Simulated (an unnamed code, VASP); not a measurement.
## One calculation of Si3BTe2, two programs

INCAR

```
SYSTEM = Si3BTe2
PREC     = Accurate       ! precision mode
ENCUT    = 600            ! plane-wave cutoff, eV
EDIFF    = 1E-6           ! SCF threshold, eV
ISMEAR   = 0              ! smearing method
SIGMA    = 0.1            ! smearing width, eV
LREAL    = .False.        ! projectors in reciprocal space
LASPH    = .True.         ! aspherical terms in the spheres
NELM     = 100            ! most SCF steps
ALGO     = Normal         ! electronic algorithm
ISIF     = 3              ! what is computed and relaxed
LWAVE    = .False.        ! write WAVECAR
LCHARG   = .False.        ! write CHGCAR
GGA      = PE             ! functional
IBRION   = 2              ! ionic algorithm
NSW      = 90             ! ionic steps
EDIFFG   = -0.04          ! ionic threshold
```

Contents of KPOINTS:

```
regular mesh
0
Gamma
  6 6 2
  0 0 0
```

POSCAR

```
Si3BTe2
1.0
    3.5985582700      0.0000000000      0.0000000000
    0.0000000000      3.5985582700      0.0000000000
    0.0000000000      0.0000000000     11.3948840700
Si B Te
3 1 2
Direct
    0.5000000000      0.5000000000      0.1787200000
    0.5000000000      0.5000000000      0.5000000000
    0.5000000000      0.5000000000      0.8212800000
    0.0000000000      0.0000000000      0.0000000000
    0.0000000000      0.0000000000      0.3334420000
    0.0000000000      0.0000000000      0.6665580000
```

Input for the unnamed code:

```yaml
crystal:
  lattice:
    - [3.59855827, 0.0, 0.0]
    - [0.0, 3.59855827, 0.0]
    - [0.0, 0.0, 11.39488407]
  atoms:
    - { symbol: Si, position: [0.5, 0.5, 0.17872] }
    - { symbol: Si, position: [0.5, 0.5, 0.5] }
    - { symbol: Si, position: [0.5, 0.5, 0.82128] }
    - { symbol: B, position: [0.0, 0.0, 0.0] }
    - { symbol: Te, position: [0.0, 0.0, 0.333442] }
    - { symbol: Te, position: [0.0, 0.0, 0.666558] }
basis:
  ecutwfc: 420
kpoints:
  mp_grid: { grid: [6, 6, 2] }
hamiltonian:
  xc: pbe
scf:
  occupations: { method: gaussian, width: 0.1 }
  lower_state_search: "off"
output:
  forces: true
  stress: true
  eigenvalues: true
relax:
  adjacent_minimum: "off"
  f_tol: 0.04
  max_steps: 70
  cell: { stress_tol: 0.4 }
```

Change from the starting cell: species swapped into the Pr3MgAl2 type (P4/mmm, No. 123).

Alike in both runs: task relaxation of cell and atoms; functional PBE; k mesh 6 × 6 × 2; occupations gaussian, width 0.1 eV; no spin polarisation.

|  | VASP | unnamed code |
| --- | --- | --- |
| version | VASP 6.6.1 | unnamed code |
| potentials or method | VASP PAW PBE potentials, release 64 (Si, B, Te) | scalar-relativistic, plane waves, PAW |
| plane-wave cutoff (eV) | 600 | 420 |
| valence electrons in the cell | 27 | 47 |

|  | VASP | unnamed code | unnamed code less VASP |
| --- | --- | --- | --- |
| gap on the k mesh at the Fermi level, each at its own relaxed structure (eV) | none | none | - |
| relaxed volume (Å³/atom) | 18.20 | 18.11 | -0.090 |
| relaxed length of the cell vector where the two differ most in proportion (Å) | 3.331 | 3.316 | -0.0147 |

A gap of «none» marks a metal or a gap that the smearing closes. VASP's potentials hold 27 valence electrons a cell and the unnamed code's 47, so a difference there can come from the potentials and not from the codes.

Neither program's run includes spin-orbit coupling. Noted on VASP's run: the volume moved by over 15 %; too few bands were computed for a metal, which may touch its energy and stress.

Run times:

- unnamed code: 36 s of wall time on 1 thread of an Intel Xeon 6975P-C (Granite Rapids), started by `dft run input.yaml --threads 1 --pin off --max-ram 2560MiB --backend cpu --events-out ev --progress --plain --runs-dir out`.

Each time is that of a single run on a shared host, so it is rough. The unnamed code's time covers its whole relaxation, of 9 steps. The unnamed code was a development build.

A closer look at the VASP input:

There is a warning in the output of the VASP run above:

```
Your highest band is occupied at some k-points! Unless you are
performing a calculation for an insulator or semiconductor, without
unoccupied bands, you have included TOO FEW BANDS!! Please increase
the parameter NBANDS in file INCAR to ensure that the highest band
is unoccupied at all k-points. It is always recommended to include
a few unoccupied bands to accelerate the convergence of
molecular-dynamics runs (even for insulators or semiconductors),
since the presence of unoccupied bands improves wavefunction
prediction and helps to suppress 'band-crossings'.
```

With 17 bands the highest one wasn't always empty. A run without an empty band can't tell whether further states should be occupied, and if they should, its results are off.

So the calculation was run again with this line in the INCAR, and nothing else changed:

```
NBANDS = 24
```

The warning no longer appears.

|  | first run | second run |
| --- | --- | --- |
| energy per atom, σ → 0 (eV) | -3.9555 | -4.0511 |
| relaxed volume per atom (Å³) | 18.20 | 19.39 |
| relaxed length of the first cell vector (Å) | 3.331 | 3.019 |

The two relaxations end in noticeably different cells, so the difference may come largely from reaching another minimum, and not from the setting alone. The second run's values belong to that other cell.

Both runs used VASP 6.6.1, the later one in a build with local bug fixes that don't change this comparison.
